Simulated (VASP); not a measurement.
# HfO2 (Fm-3m) in VASP: G0W0 quasiparticle levels with PBE

Aim: the G0W0 quasiparticle levels of HfO2 with PBE.

Everything below comes from runs of VASP 6.6.1. Logs are shortened: lines on timing, memory, paths and dates and some standing lists are left out, and cuts for length are marked.

### Step 1. The cell of the first run

The structure is cubic, space group Fm-3m (No. 225). Conventional cell: a = 5.058 Å, b = 5.058 Å, c = 5.058 Å, α = 90.00°, β = 90.00°, γ = 90.00°. Hf (site symmetry m-3m) has 8 O at 2.19 Å within 2.9 Å. Within 2.9 Å of O (site symmetry -43m) lie 4 Hf at 2.19 Å and 6 O at 2.53 Å.

### Step 2. G0W0 quasiparticle levels, PBE

POSCAR

```
HfO2
1.0
    0.0000000000      2.5291823181      2.5291823181
    2.5291823181      0.0000000000      2.5291823181
    2.5291823181      2.5291823181      0.0000000000
Hf O
1 2
Direct
    0.0000000000      0.0000000000      0.0000000000
    0.2500000000      0.2500000000      0.2500000000
    0.7500000000      0.7500000000      0.7500000000
```

INCAR.step1

```
SYSTEM = HfO2
PREC = Accurate ; ENCUT = 500
EDIFF = 1E-8 ; ISMEAR = 0
SIGMA = 0.01 ; LREAL = .FALSE.
LASPH = .TRUE. ; NELM = 100
ALGO = Normal ; LWAVE = .TRUE.
LCHARG = .FALSE. ; GGA = PE
```

INCAR.step2

```
SYSTEM = HfO2
PREC = Accurate ; ENCUT = 500
EDIFF = 1E-8 ; ISMEAR = 0
SIGMA = 0.01 ; LREAL = .FALSE.
LASPH = .TRUE. ; NELM = 1
ALGO = Exact ; LWAVE = .TRUE.
LCHARG = .FALSE. ; GGA = PE
NBANDS = 72 ; LOPTICS = .TRUE.
ISTART = 1
```

INCAR.step3

```
SYSTEM = HfO2
PREC = Accurate ; ENCUT = 500
EDIFF = 1E-8 ; ISMEAR = 0
SIGMA = 0.01 ; LREAL = .FALSE.
LASPH = .TRUE. ; ALGO = EVGW0
LWAVE = .FALSE. ; LCHARG = .FALSE.
GGA = PE ; NELMGW = 1
NBANDS = 72 ; ENCUTGW = 80.0
NOMEGA = 48 ; PRECFOCK = Fast
ISTART = 1 ; NBANDSGW = 20
```

KPOINTS

```
regular mesh
0
G
  4 4 4
  0 0 0
```

Potentials or basis: VASP PAW PBE potentials, release 64 (Hf_sv_GW, O_GW).

On the command line:

```bash
$ cat potpaw_PBE.64/Hf_sv_GW/POTCAR potpaw_PBE.64/O_GW/POTCAR > POTCAR
$ cp INCAR.step1 INCAR
$ mpirun -np 1 vasp_std > vasp.out
$ cp INCAR.step2 INCAR
$ mpirun -np 1 vasp_std > vasp.out
$ cp INCAR.step3 INCAR
$ mpirun -np 1 vasp_std > vasp.out
```

OUTCAR:

```text
SYSTEM = HfO2
   PREC = Accurate
   ENCUT = 500
   EDIFF = 1E-8
   ISMEAR = 0
   LREAL = .FALSE.
   LASPH = .TRUE.
   GGA = PE
   NELMGW = 1
   ENCUTGW = 80.0
   PRECFOCK = Fast
   ISTART = 1

 ion  position               nearest neighbor table
   1  0.000  0.000  0.000-   3 2.19   3 2.19   3 2.19   2 2.19   3 2.19   2 2.19   2 2.19   2 2.19

   2  0.250  0.250  0.250-   1 2.19   1 2.19   1 2.19   1 2.19
   3  0.750  0.750  0.750-   1 2.19   1 2.19   1 2.19   1 2.19

  LATTYP: Found a face centered cubic cell.
 ALAT       =     5.0583646362

  Lattice vectors:

 A1 = (   0.0000000000,   2.5291823181,   2.5291823181)
 A2 = (   2.5291823181,   0.0000000000,   2.5291823181)
 A3 = (   2.5291823181,   2.5291823181,   0.0000000000)

Analysis of symmetry for initial positions (statically):
=====================================================================
 Subroutine PRICEL returns:
 Original cell was already a primitive cell.

 Routine SETGRP: Setting up the symmetry group for a
 face centered cubic supercell.

 Subroutine GETGRP returns: Found 48 space group operations
 (whereof 48 operations were pure point group operations)
 out of a pool of 48 trial point group operations.

The static configuration has the point symmetry O_h .

Analysis of symmetry for dynamics (positions and initial velocities):
=====================================================================
 Subroutine PRICEL returns:
 Original cell was already a primitive cell.

 Routine SETGRP: Setting up the symmetry group for a
 face centered cubic supercell.

 Subroutine GETGRP returns: Found 48 space group operations
 (whereof 48 operations were pure point group operations)
 out of a pool of 48 trial point group operations.

The dynamic configuration has the point symmetry O_h .

 Subroutine INISYM returns: Found 48 space group operations
 (whereof 48 operations are pure point group operations),
 and found     1 'primitive' translations

----------------------------------------------------------------------------------------

                                     Primitive cell

  volume of cell :      32.3572

  direct lattice vectors                    reciprocal lattice vectors
     0.000000000  2.529182318  2.529182318    -0.197692352  0.197692352  0.197692352
     2.529182318  0.000000000  2.529182318     0.197692352 -0.197692352  0.197692352
     2.529182318  2.529182318  0.000000000     0.197692352  0.197692352 -0.197692352

  length of vectors
     3.576803936  3.576803936  3.576803936     0.342413197  0.342413197  0.342413197

  position of ions in fractional coordinates (direct lattice)
     0.000000000  0.000000000  0.000000000
     0.250000000  0.250000000  0.250000000
     0.750000000  0.750000000  0.750000000

  ion indices of the primitive-cell ions
   primitive index   ion index
                 1           1
                 2           2
                 3           3

----------------------------------------------------------------------------------------

 KPOINTS: regular mesh

Automatic generation of k-mesh.
 Grid dimensions read from file:
 generate k-points for:    4    4    4

 Generating k-lattice:

  Cartesian coordinates                     Fractional coordinates (reciprocal lattice)
    -0.049423088  0.049423088  0.049423088     0.250000000  0.000000000  0.000000000
     0.049423088 -0.049423088  0.049423088     0.000000000  0.250000000  0.000000000
     0.049423088  0.049423088 -0.049423088     0.000000000  0.000000000  0.250000000

  Length of vectors
     0.085603299  0.085603299  0.085603299

  Shift w.r.t. Gamma in fractional coordinates (k-lattice)
     0.000000000  0.000000000  0.000000000

 Subroutine IBZKPT returns following result:
 ===========================================

 Found      8 irreducible k-points:

 Following reciprocal coordinates:
            Coordinates               Weight
  0.000000  0.000000  0.000000      1.000000
  0.250000  0.000000  0.000000      8.000000
  0.500000  0.000000  0.000000      4.000000
  0.250000  0.250000  0.000000      6.000000
  0.500000  0.250000  0.000000     24.000000
 -0.250000  0.250000  0.000000     12.000000
  0.500000  0.500000  0.000000      3.000000
 -0.250000  0.500000  0.250000      6.000000
   k-points           NKPTS =      8   k-points in BZ     NKDIM =     64   number of bands    NBANDS=     72
   number of dos      NEDOS =    301   number of ions     NIONS =      3
   total plane-waves  NPLWV =  21952
   dimension x,y,z NGX =    28 NGY =   28 NGZ =   28
   dimension x,y,z NGXF=    56 NGYF=   56 NGZF=   56
   ions per type =               1   2
   NGX,Y,Z   is equivalent  to a cutoff of  13.01, 13.01, 13.01 a.u.
   NGXF,Y,Z  is equivalent  to a cutoff of  26.03, 26.03, 26.03 a.u.
 SYSTEM =  HfO2
   PREC   = accura    normal or accurate (medium, high low for compatibility)
   ISTART =      1    job   : 0-new  1-cont  2-samecut
   ICHARG =      0    charge: 1-file 2-atom 10-const
   ISPIN  =      1    spin polarized calculation?
   LNONCOLLINEAR =      F non collinear calculations
   LSORBIT =      F    spin-orbit coupling
   LASPH  =      T    aspherical Exc in radial PAW
   ENCUT  =  500.0 eV  36.75 Ry    6.06 a.u.   6.52  6.52  6.52*2*pi/ulx,y,z
   NELM   =     60;   NELMIN=  2; NELMDL=  0     # of ELM steps
   EDIFF  = 0.1E-07   stopping-criterion for ELM
   LREAL  =      F    real-space projection
   EDIFFG = 0.1E-06   stopping-criterion for IOM
   NSW    =      0    number of steps for IOM
   IBRION =     -1    ionic relax: 0-MD 1-quasi-New 2-CG
   NFREE  =      0    steps in history (QN), initial steepest desc. (CG)
   ISIF   =      0    stress and relaxation
   ISYM   =      3    0-nonsym 1-usesym 2-fastsym
   POTIM  = 0.5000    time-step for ionic-motion
   TEBEG  =    0.0;   TEEND  =   0.0 temperature during run
   PSTRESS=    0.0 pullay stress
   NELECT =      24.0000    total number of electrons
   NUPDOWN=      -1.0000    fix difference up-down
   EMIN   =  10.00;   EMAX   =-10.00  energy-range for DOS
   EFERMI =   0.00;   METHOD = LEGACY
   ISMEAR =     0;   SIGMA  =   0.01  broadening in eV -4-tet -1-fermi 0-gaus
   EFERMI_NEDOS =   21; number of points for ismear=-14 and -15
   IALGO  =     38    algorithm
   IMIX   =      4    mixing-type and parameters
     AMIX     =   0.40;   BMIX     =  1.00
     AMIX_MAG =   1.60;   BMIX_MAG =  1.00
  volume/ion in A,a.u.               =      10.79        72.79
  Fermi-wavevector in a.u.,A,eV,Ry     =   1.481910  2.800404 29.879166  2.196057
  Thomas-Fermi vector in A             =   2.595761
   LORBIT       =      0    0 simple, 1 ext, 2 COOP (PROOUT), +10 PAW based schemes
   GGA     = PE    functional components
   LHFCALC =     T    Hartree Fock is set to
   PRECFOCK=fast      Normal, Fast or Accurate (Low or Medium for compatibility)
   ENCUT4O =  -1.0   cutoff for four orbital integrals eV
   NKREDX  =     1    reduce k-point grid by
   NKREDY  =     1    reduce k-point grid by
   NKREDZ  =     1    reduce k-point grid by
   AEXX    =    1.0000 exact exchange contribution
   HFSCREEN=    0.0000 screening length (either q_TF or 0.3 A-1)
   HFSCREENC=   0.0000 screening length for correlation (either q_TF or 0.3 A-1)
   ENCUTFOCK=  -1.0 apply spherical cutoff to Coloumb kernel
   IVDW    =     0    specifies the selected vdW correction
   LEPSILON=     F    determine dielectric tensor
   LRPA    =     F    only Hartree local field effects (RPA)
   LRPAFORCE           =     F    calculate RPA forces
   ENCUTGW             =  80.0    cutoff for response function in eV
   ENCUTGWSOFT         =  64.0    soft cutoff for Coulomb kernel in GW response function in eV
   ENCUTLF             =  -1.0    cutoff for local field effects
   NELMGW              =     1    number of iterations in solving QP/BSE equation
   NELMHF              =     1    number of iterations in the inner HF iteration
   NKREDLFX            =     1    NKREDLFY  =   1   NKREDLFZ  =   1
 non-spin polarized calculation
 Gauss-broadening in eV      SIGMA  =   0.01
  energy-cutoff  :      500.00
  volume of cell :       32.36
 maximum number of plane-waves:       869
 NGX is ok and might be reduce to    28
  NGX = 16; NGY = 16; NGZ = 16
   NGX = 13   NGY = 13   NGZ = 13
 maximum number of plane-waves:        59
 NGX is ok and might be reduce to    14

 QP shifts <psi_nk| G(iteration)W_0 |psi_nk>: iteration 1
 for sc-GW calculations column KS-energies equals QP-energies in previous step
 and V_xc(KS)=  KS-energies - (<T + V_ion + V_H > + <T+V_H+V_ion>^1  + <V_x>^1)

 k-point   1 :       0.0000    0.0000    0.0000
  band No.  KS-energies  QP-energies   sigma(KS)   V_xc(KS)     V^pw_x(r,r')   Z            occupation Imag(sigma)

      1     -54.0972     -55.6930     -23.1703     -20.6396     -35.0659       0.6306       2.0000       1.8931
      2     -22.5633     -24.6547     -22.0290     -19.3339     -28.0515       0.7760       2.0000       0.6580
      3     -22.5633     -24.6547     -22.0290     -19.3339     -28.0515       0.7760       2.0000       0.6580
      4     -22.5633     -24.6547     -22.0290     -19.3339     -28.0515       0.7760       2.0000       0.6580
      5     -11.7552     -13.6452     -21.1892     -18.5346     -30.3609       0.7120       2.0000       1.4569
      6      -8.6489     -10.5839     -23.3295     -20.7255     -32.0627       0.7431       2.0000       1.2028
[... 12 lines left out ...]
     19      21.2480      22.0200      -9.3140     -10.2398      -4.2969       0.8339       0.0000      -0.4661
     20      21.2480      22.0200      -9.3140     -10.2398      -4.2969       0.8339       0.0000      -0.4661

 k-point   2 :       0.2500    0.0000    0.0000
  band No.  KS-energies  QP-energies   sigma(KS)   V_xc(KS)     V^pw_x(r,r')   Z            occupation Imag(sigma)

      1     -54.0899     -55.6959     -23.1803     -20.6445     -35.0654       0.6333       2.0000       1.8970
      2     -22.7968     -24.8640     -21.8667     -19.1691     -28.1330       0.7663       2.0000       0.7896
      3     -22.5886     -24.6875     -22.0212     -19.3163     -28.0617       0.7759       2.0000       0.6740
      4     -22.5886     -24.6875     -22.0212     -19.3163     -28.0617       0.7759       2.0000       0.6740
      5     -11.0436     -12.9608     -21.6602     -19.0049     -30.5733       0.7221       2.0000       1.3638
      6      -9.1893     -11.1187     -22.9077     -20.3012     -31.6578       0.7402       2.0000       1.2364
[... 12 lines left out ...]
     19      19.7772      20.5516     -11.2763     -12.2221      -6.2206       0.8188       0.0000      -0.4653
     20      23.2083      24.1599      -9.9000     -11.0500      -4.6115       0.8275       0.0000      -0.5658
[... 102 lines left out ...]
      3     -22.6903     -24.8010     -21.9774     -19.2376     -28.0908       0.7704       2.0000       0.7371
      4     -22.6903     -24.8010     -21.9774     -19.2376     -28.0908       0.7704       2.0000       0.7371
      5     -10.0087     -11.8963     -22.3749     -19.7758     -31.3118       0.7262       2.0000       1.3057
      6      -9.5495     -11.4979     -22.8277     -20.2053     -31.2446       0.7430       2.0000       1.1724
[... 12 lines left out ...]
     19      20.9286      21.8503     -12.1312     -13.2717      -6.7927       0.8081       0.0000      -0.5989
     20      22.1130      23.0254     -11.5334     -12.6408      -5.9906       0.8239       0.0000      -0.8243

 k-point   8 :      -0.2500    0.5000    0.2500
  band No.  KS-energies  QP-energies   sigma(KS)   V_xc(KS)     V^pw_x(r,r')   Z            occupation Imag(sigma)

      1     -54.0780     -55.7247     -23.1977     -20.6528     -35.0644       0.6471       2.0000       1.9029
      2     -22.8684     -24.9353     -21.8301     -19.1309     -28.1654       0.7658       2.0000       0.8285
      3     -22.8684     -24.9353     -21.8301     -19.1309     -28.1654       0.7658       2.0000       0.8285
      4     -22.6927     -24.7989     -21.9719     -19.2334     -28.0859       0.7691       2.0000       0.7365
      5      -9.7727     -11.6861     -22.6105     -19.9984     -31.2763       0.7325       2.0000       1.2357
      6      -9.7727     -11.6861     -22.6105     -19.9984     -31.2763       0.7325       2.0000       1.2357
[... 12 lines left out ...]
     19      21.2871      22.1175     -13.2233     -14.2431      -7.8595       0.8143       0.0000      -0.5922
     20      23.1026      24.3566     -11.7857     -13.3301      -6.2420       0.8120       0.0000      -0.6571
```

Wall time 3.5 min (1 thread of Intel Xeon 8259CL, shared host); peak memory 0.28 GiB.

Results:

- Quasiparticle gap: 5.04 eV
- Least direct quasiparticle gap: 5.04 eV
- Band gap of the starting levels on the mesh: 3.81 eV
- Least direct gap of the starting levels on the mesh: 3.81 eV

Caveat: the k points lie up to 0.54 Å⁻¹ apart; screening cutoff and mesh are small and nothing is extrapolated, so the quasiparticle values aren't converged; spin-orbit coupling is left out, which moves the levels of the heavy elements.

Follow-up:

There is a fault in the input of the VASP run above. The frequency grid, with NOMEGA = 48 and OMEGAMAX left to VASP, is too coarse. By default VASP stretches the grid to reach the deepest valence level, and Hf_sv_GW holds deep semicore states, so few points are left for the transitions near the gap.

So the calculation was run again with these lines in the INCAR, all else as before:

```
NOMEGA = 96
OMEGAMAX = 30
```

A third run, with NOMEGA = 192, tests whether that is enough.

|  | first run | second run | third run |
| --- | --- | --- | --- |
| quasiparticle gap (eV) | 5.04 | 4.95 | 4.94 |

The coarse grid made the gap 0.09 eV wider than the second run's. Refining further moves it by only 0.01 eV, so about 4.94 eV is the value to keep from these settings. The k mesh, the bands and the response cutoff are unchanged, so this says nothing about their convergence.

All runs used VASP 6.6.1, the later ones in a build with local bug fixes that don't change this comparison. The second took 88 s on one core of an Intel Xeon Platinum 8259CL, on a shared host.
